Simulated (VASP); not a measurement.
Set up this calculation in VASP 6.6.1, as the native input.

| Item | Value |
| --- | --- |
| Task | single point |
| Functional | PBE |
| Potentials or basis | VASP PAW PBE potentials, release 64 (Nd, Cd, C) |
| Cutoff | 600 eV |
| k mesh | 4 × 4 × 3 |
| Occupations | gaussian, width 0.2 eV |
| Spin | no spin polarisation |
| Dipole correction | no |
| Further INCAR settings | ALGO = Normal; EDIFF = 1e-06; NBANDS = 32 |

The structure of Nd2CdC2 lies in POSCAR:

```
Nd2CdC2
1.0
    4.0710283091     -0.8687016300     -0.0547202139
    0.8438420420      4.0742128883     -0.3587321308
   -0.0565235579      1.0951467856      6.3341756390
Nd Cd C
2 1 2
Direct
    0.5000000000      0.0000000000      0.0000000000
    0.0000000000      0.5000000000      0.5000000000
    0.0000000000      0.5000000000      0.0000000000
    0.4947649482      0.0079412852      0.6004675880
    0.5052350518      0.9920587148      0.3995324120
```

The cell was generated, and may not be a known phase.

The input as run:

INCAR

```
ALGO = Normal ; EDIFF = 1E-6
ENCUT = 600 ; GGA = PE
GGA_COMPAT = False ; ISIF = 2
ISMEAR = 0 ; LASPH = True
LCHARG = False ; LMAXMIX = 6
LREAL = False ; LWAVE = False
NBANDS = 32 ; NELM = 200
PREC = Accurate ; SIGMA = 0.2
```

KPOINTS

```
k-points
0
Gamma
  4 4 3
```

Potentials or basis: VASP PAW PBE potentials, release 64 (Nd, Cd, C).

Command:

```console
$ cat potpaw_PBE.64/Nd/POTCAR potpaw_PBE.64/Cd/POTCAR potpaw_PBE.64/C/POTCAR > POTCAR
$ mpirun -np 1 vasp_std > vasp.out
```

Results of the run:

* Pressure: -2.0 GPa
* Largest force: 0.577 eV/Å
* Band gap on the k mesh: zero (bands 24 and 25 overlap by 0.02 eV)

Caveat: the k points lie up to 0.38 Å⁻¹ apart; the highest band isn't always empty, so the run may have too few bands; spin-orbit coupling is left out, which moves the levels of the heavy elements; semilocal functionals describe open f shells poorly, which spoils levels, moments and volumes.

Wall time 4.6 min on 1 thread of AMD EPYC 9R45 96-Core Processor (Zen 5), with other jobs on the host, peak memory 0.31 GiB.

A closer look at the VASP input:

The output of the VASP run above holds a warning:

```
Your highest band is occupied at some k-points! Unless you are
performing a calculation for an insulator or semiconductor, without
unoccupied bands, you have included TOO FEW BANDS!! Please increase
the parameter NBANDS in file INCAR to ensure that the highest band
is unoccupied at all k-points. It is always recommended to include
a few unoccupied bands to accelerate the convergence of
molecular-dynamics runs (even for insulators or semiconductors),
since the presence of unoccupied bands improves wavefunction
prediction and helps to suppress 'band-crossings'.
```

With 32 bands the highest one wasn't always empty. A run without an empty band can't tell whether further states should be occupied, and if they should, its results are off.

The run was repeated with this line in the INCAR, and nothing else changed:

```
NBANDS = 45
```

The warning no longer appears.

|  | first run | second run |
| --- | --- | --- |
| energy per atom, σ → 0 (eV) | -5.6096 | -5.6075 |
| pressure (GPa) | -1.96 | -1.53 |
| largest force on an atom (eV/Å) | 0.577 | 0.564 |

With the change the pressure rises by 0.43 GPa and the energy per atom rises by 0.0021 eV. As far as this setting goes, the second run's values are the better ones. The other settings and the input cell are as before, and weren't tested.

Both runs used VASP 6.6.1, the later one in a build with local bug fixes that don't change this comparison. The second took 8.7 min on one core of an Intel Xeon Platinum 8375C, on a shared host.
